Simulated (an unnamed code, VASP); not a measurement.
# Cross-check of WO2 between VASP and the unnamed code, part 3 of 3

Aim: how closely do two programs agree when they are given the same cell, functional and k mesh? The cell is taken from a series of runs on this material, whose earlier steps may have relaxed, scaled, displaced or heated it; both programs get it as it stands.

VASP 6.6.1 and the unnamed code.

So far: Starting point; the unnamed code: zone-centre phonons, LDA; VASP: zone-centre phonons, LDA.

## Step 3: VASP: zone-centre phonons, LDA (continued)

Level of this step: LDA, no spin polarisation; plane waves and PAW (W, O) (VASP).

Numbers of over 12 decimals in the logs are rounded to 6 here.

OUTCAR, selected parts (step 3):

```text
ion  position               nearest neighbor table
   1  0.000  0.000  0.353-   2 2.01   3 2.01   3 2.03   2 2.03   2 2.03   3 2.03
   2  0.325  0.650  0.396-   1 2.01   1 2.03   1 2.03
   3  0.675  0.350  0.311-   1 2.01   1 2.03   1 2.03

  LATTYP: Found a base centered orthorhombic cell.
 ALAT       =     2.7689206997
 B/A-ratio  =     1.7856193891
 C/A-ratio  =    10.2234780516

 Subroutine GETGRP returns: Found  4 space group operations
 (whereof  2 operations were pure point group operations)

The static configuration has the point symmetry C_1h.
 The point group associated with its full space group is C_2h.

 Found     91 irreducible k-points:

   k-points           NKPTS =     91   k-points in BZ     NKDIM =     91   number of bands    NBANDS=     15

   dimension x,y,z NGX =    24 NGY =   24 NGZ =  240
   dimension x,y,z NGXF=    48 NGYF=   48 NGZF=  480

   ENCUT  =  600.0 eV  44.10 Ry    6.64 a.u.   5.53  5.66 56.54*2*pi/ulx,y,z

   NELECT =      18.0000    total number of electrons

 k-points in reciprocal lattice and weights: Automatic mesh
   0.00000000  0.00000000  0.00000000       0.003
   0.05555556  0.00000000  0.00000000       0.012
   0.11111111  0.00000000  0.00000000       0.012
   0.16666667 -0.00000000  0.00000000       0.012
   0.22222222  0.00000000  0.00000000       0.012
   0.27777778  0.00000000  0.00000000       0.012
   0.33333333  0.00000000  0.00000000       0.012
   0.38888889  0.00000000  0.00000000       0.012
   0.44444444  0.00000000  0.00000000       0.012
[...]
0.11111111  0.44444444  0.00000000       0.006
   0.00000000  0.50000000  0.00000000       0.003

 dipolmoment           0.000000      0.000000      0.000000 electrons x Angstroem

 average (electrostatic) potential at core
       1 -51.9426       2 -82.0603       3 -82.0603

  Total        1.5731541      1.9406559      0.3463174     -0.0000000      0.0340737     -0.0000000
  in kB       13.0074668     16.0461183      2.8634904     -0.0000000      0.2817350     -0.0000000
  external PRESSURE =      10.6390252 kB  Pullay stress =       0.0000000 kB

  energy-cutoff  :      600.00
  volume of cell :      193.77
      direct lattice vectors                 reciprocal lattice vectors
     2.768920700  0.000000000  0.000000000     0.361151549  0.202255616  0.000000000
    -1.384460350  2.472119244  0.000000000     0.000000000  0.404511232  0.000000000
     0.000000000  0.000000000 28.308000000     0.000000000  0.000000000  0.035325703

 POSITION                                       TOTAL-FORCE (eV/Angst)
 -----------------------------------------------------------------------------------
      0.00000      0.00000     10.00000         0.000000      0.000000      0.000000
     -0.00000      1.60783     11.20758        -0.000000      0.014305      0.179455
      1.38446      0.86429      8.79242         0.000000     -0.014305     -0.179455
 -----------------------------------------------------------------------------------
    total drift:                                0.000000     -0.000001      0.000018

 Eigenvectors and eigenvalues of the dynamical matrix
 ----------------------------------------------------

   1 f  =   20.403756 THz   128.200580 2PiTHz  680.596041 cm-1    84.383117 meV
             X         Y         Z           dx          dy          dz
      0.000000  0.000000 10.000000     0.000000   -0.005313   -0.336198
     -0.000000  1.607833 11.207584    -0.000000    0.009260    0.665872
      1.384460  0.864286  8.792416    -0.000000    0.009260    0.665872

   2 f  =   19.465726 THz   122.306761 2PiTHz  649.306713 cm-1    80.503736 meV
             X         Y         Z           dx          dy          dz
      0.000000  0.000000 10.000000     0.000000    0.000000    0.000000
     -0.000000  1.607833 11.207584    -0.000000    0.034622    0.706259
      1.384460  0.864286  8.792416     0.000000   -0.034622   -0.706259

   3 f  =   13.415644 THz    84.292975 2PiTHz  447.497704 cm-1    55.482619 meV
             X         Y         Z           dx          dy          dz
      0.000000  0.000000 10.000000     0.000000   -0.000000   -0.000000
     -0.000000  1.607833 11.207584    -0.000000    0.706259   -0.034622
      1.384460  0.864286  8.792416     0.000000   -0.706259    0.034622

   4 f  =   12.707722 THz    79.844973 2PiTHz  423.883986 cm-1    52.554892 meV
             X         Y         Z           dx          dy          dz
      0.000000  0.000000 10.000000    -0.000000    0.000000    0.000000
     -0.000000  1.607833 11.207584     0.707107    0.000000   -0.000000
      1.384460  0.864286  8.792416    -0.707107   -0.000000    0.000000

   5 f  =   11.698226 THz    73.502121 2PiTHz  390.210812 cm-1    48.379953 meV
             X         Y         Z           dx          dy          dz
      0.000000  0.000000 10.000000    -0.385384    0.000000   -0.000000
     -0.000000  1.607833 11.207584     0.652487   -0.000000    0.000000
      1.384460  0.864286  8.792416     0.652487   -0.000000    0.000000

   6 f  =   11.125389 THz    69.902880 2PiTHz  371.103029 cm-1    46.010891 meV
             X         Y         Z           dx          dy          dz
      0.000000  0.000000 10.000000     0.000000    0.384030   -0.004109
     -0.000000  1.607833 11.207584    -0.000000   -0.652810    0.009574
      1.384460  0.864286  8.792416    -0.000000   -0.652810    0.009574

   7 f/i=    0.004438 THz     0.027885 2PiTHz    0.148036 cm-1     0.018354 meV
             X         Y         Z           dx          dy          dz
      0.000000  0.000000 10.000000     0.922756    0.000000   -0.000000
     -0.000000  1.607833 11.207584     0.272508    0.000000   -0.000000
      1.384460  0.864286  8.792416     0.272508    0.000000   -0.000000

   8 f/i=    0.011679 THz     0.073384 2PiTHz    0.389584 cm-1     0.048302 meV
             X         Y         Z           dx          dy          dz
      0.000000  0.000000 10.000000     0.000000   -0.923303    0.002305
     -0.000000  1.607833 11.207584     0.000000   -0.271574    0.000675
      1.384460  0.864286  8.792416     0.000000   -0.271574    0.000675

   9 f/i=    1.068767 THz     6.715261 2PiTHz   35.650230 cm-1     4.420063 meV
             X         Y         Z           dx          dy          dz
      0.000000  0.000000 10.000000     0.000000   -0.002039   -0.941780
     -0.000000  1.607833 11.207584     0.000000   -0.001122   -0.237744
      1.384460  0.864286  8.792416     0.000000   -0.001122   -0.237744

 ELASTIC MODULI CONTR FROM IONIC RELAXATION (kBar)
 Direction    XX          YY          ZZ          XY          YZ          ZX
 --------------------------------------------------------------------------------
 XX        -659.8496     45.3275   -407.1000      0.0000    301.5194     -0.0000
 YY          45.3275   -590.8073   -420.6835      0.0000   -284.5426      0.0000
 ZZ        -407.1000   -420.6835   -593.6649      0.0000    -15.3845      0.0000
 XY           0.0000      0.0000      0.0000   -241.7296      0.0000    259.1166
 YZ         301.5194   -284.5426    -15.3845      0.0000   -256.2196      0.0000
 ZX          -0.0000      0.0000      0.0000    259.1166      0.0000   -277.7541
 --------------------------------------------------------------------------------

 vacuum level on the upper side and lower side of the slab         2.007         2.007
```

This run has no spin polarisation, so a moment on W, if there is one, isn't seen. Energies printed during the response cycles are not total energies of the cell. The data set W keeps the semicore shell frozen, which is cheaper and a little less accurate.

## Step 4: Differences

Known differences besides the potentials themselves: the two LDA forms differ slightly; the unnamed code cuts the interaction across the vacuum, VASP repeats the sheet with a dipole correction (LDIPOL); the data sets hold 26 valence electrons in the unnamed code (on its PAW soft_1 files) and 18 in VASP; the cutoff is 420 eV in the unnamed code and 600 eV in VASP; VASP's log shows a relativistic correction to its local exchange, the unnamed code's none. Total energies have different zeros and are not compared.

Both answers:

| quantity | unnamed code | VASP | difference |
| --- | --- | --- | --- |
| frequency 9 of the sorted lists (cm⁻¹) | 633.8 | 680.6 | -46.8 |

That frequency is where the two lists differ most. Here are all the zone-centre modes by rising frequency (cm⁻¹; imaginary ones negative). Three are rigid translations and should lie at zero:

| program | modes |
| --- | --- |
| unnamed code | 0.0, 0.0, 0.0, 353.6, 377.8, 412.8, 434.8, 615.9, 633.8 |
| VASP | -35.7, -0.4, -0.1, 371.1, 390.2, 423.9, 447.5, 649.3, 680.6 |

Not compared: the zone-centre modes one by one (VASP has an acoustic mode far from zero). Where the cell holds vacuum, a pressure given here is an average over it and none of the material.

## Step 5: What came out

```json
{"difference in frequency 9 of the sorted lists (zone-centre phonons, LDA)": "-47 cm⁻¹"}
```

**Reading.** The difference in frequency 9 of the sorted lists is -47 cm⁻¹ (zone-centre phonons, LDA). The data sets hold unlike numbers of valence electrons (26 in the unnamed code and 18 in VASP), so part of the differences may come from the potentials. What causes the difference of the zone-centre phonons, LDA pair stays open here. Such differences can come from data sets, numerical settings and the points named under the comparisons, not from the functional's error against experiment.

## Correction: the dipole correction in a response run

The input of VASP's phonon run of WO2 at LDA combines linear response (IBRION = 8) with the dipole correction (LDIPOL). VASP doesn't warn of that, but in this version the combination can spoil the modes that move atoms along the normal. The modes show it: a free slab can be moved in any direction at no cost, so three of them must be zero, yet only two lie within 10 cm⁻¹ of zero.

The rerun leaves the dipole correction out. Changes to INCAR:

```diff
-LDIPOL = .TRUE.
-IDIPOL = 3
-DIPOL = 0.5 0.5 0.353
-LVHAR = .TRUE.
-KPAR = 2
+KPAR = 8
```

KPAR shares the k points among the ranks. The runs side by side:

| run | LDIPOL |
| --- | --- |
| first run | on |
| rerun | off |
| finite displacements | on |

The modes in cm⁻¹, with imaginary ones negative and each column sorted, so that a row need not be the same vibration throughout:

| no. | first run | rerun | finite displacements | unnamed code, unchanged |
| --- | --- | --- | --- | --- |
| 1 | -35.7 | -0.4 | -0.3 | 0.0 |
| 2 | -0.4 | -0.2 | -0.1 | 0.0 |
| 3 | -0.1 | -0.1 | -0.1 | 0.0 |
| 4 | 371.1 | 371.1 | 370.5 | 353.6 |
| 5 | 390.2 | 390.2 | 390.9 | 377.8 |
| 6 | 423.9 | 423.9 | 424.6 | 412.8 |
| 7 | 447.5 | 447.5 | 447.9 | 434.8 |
| 8 | 649.3 | 623.0 | 625.2 | 615.9 |
| 9 | 680.6 | 646.7 | 646.7 | 633.8 |

Finite displacements (IBRION = 6) are an independent check, and do work with the dipole correction. Row by row, the rerun and that check differ by at most 2.3 cm⁻¹. Differences are taken before rounding. The first run was on 2 MPI ranks of AMD EPYC 9R14 (Zen 4), shared host. The new runs used another build of VASP 6.6.1, on 8 MPI ranks of AMD EPYC (Zen 3) in a virtual machine, shared host.

Row by row, the first run and the rerun differ most at no. 1 (-35.7 against -0.4 cm⁻¹), no. 8 (649.3 against 623.0 cm⁻¹) and no. 9 (680.6 against 646.7 cm⁻¹). Row by row, the rerun and the unnamed code differ most at no. 4 (371.1 against 353.6 cm⁻¹), no. 7 (447.5 against 434.8 cm⁻¹) and no. 9 (646.7 against 633.8 cm⁻¹). The new values replace the first ones. The other numbers above are still those of the first settings.

[Lines on the potential files, build, host, timing and source positions are cut from VASP's logs without a mark.]

[Logs are printed without paths, hosts, clocks, repeated set-up lines and the standing remarks that a program may print on its own settings, such as how far it seeks lower states.]

[Hosts, paths, dates, database ids (printed as entryN), source tags and the programs' standing remarks are cut or masked in the printed files.]

[VASP runs that did not converge can be left out without a line of their own.]
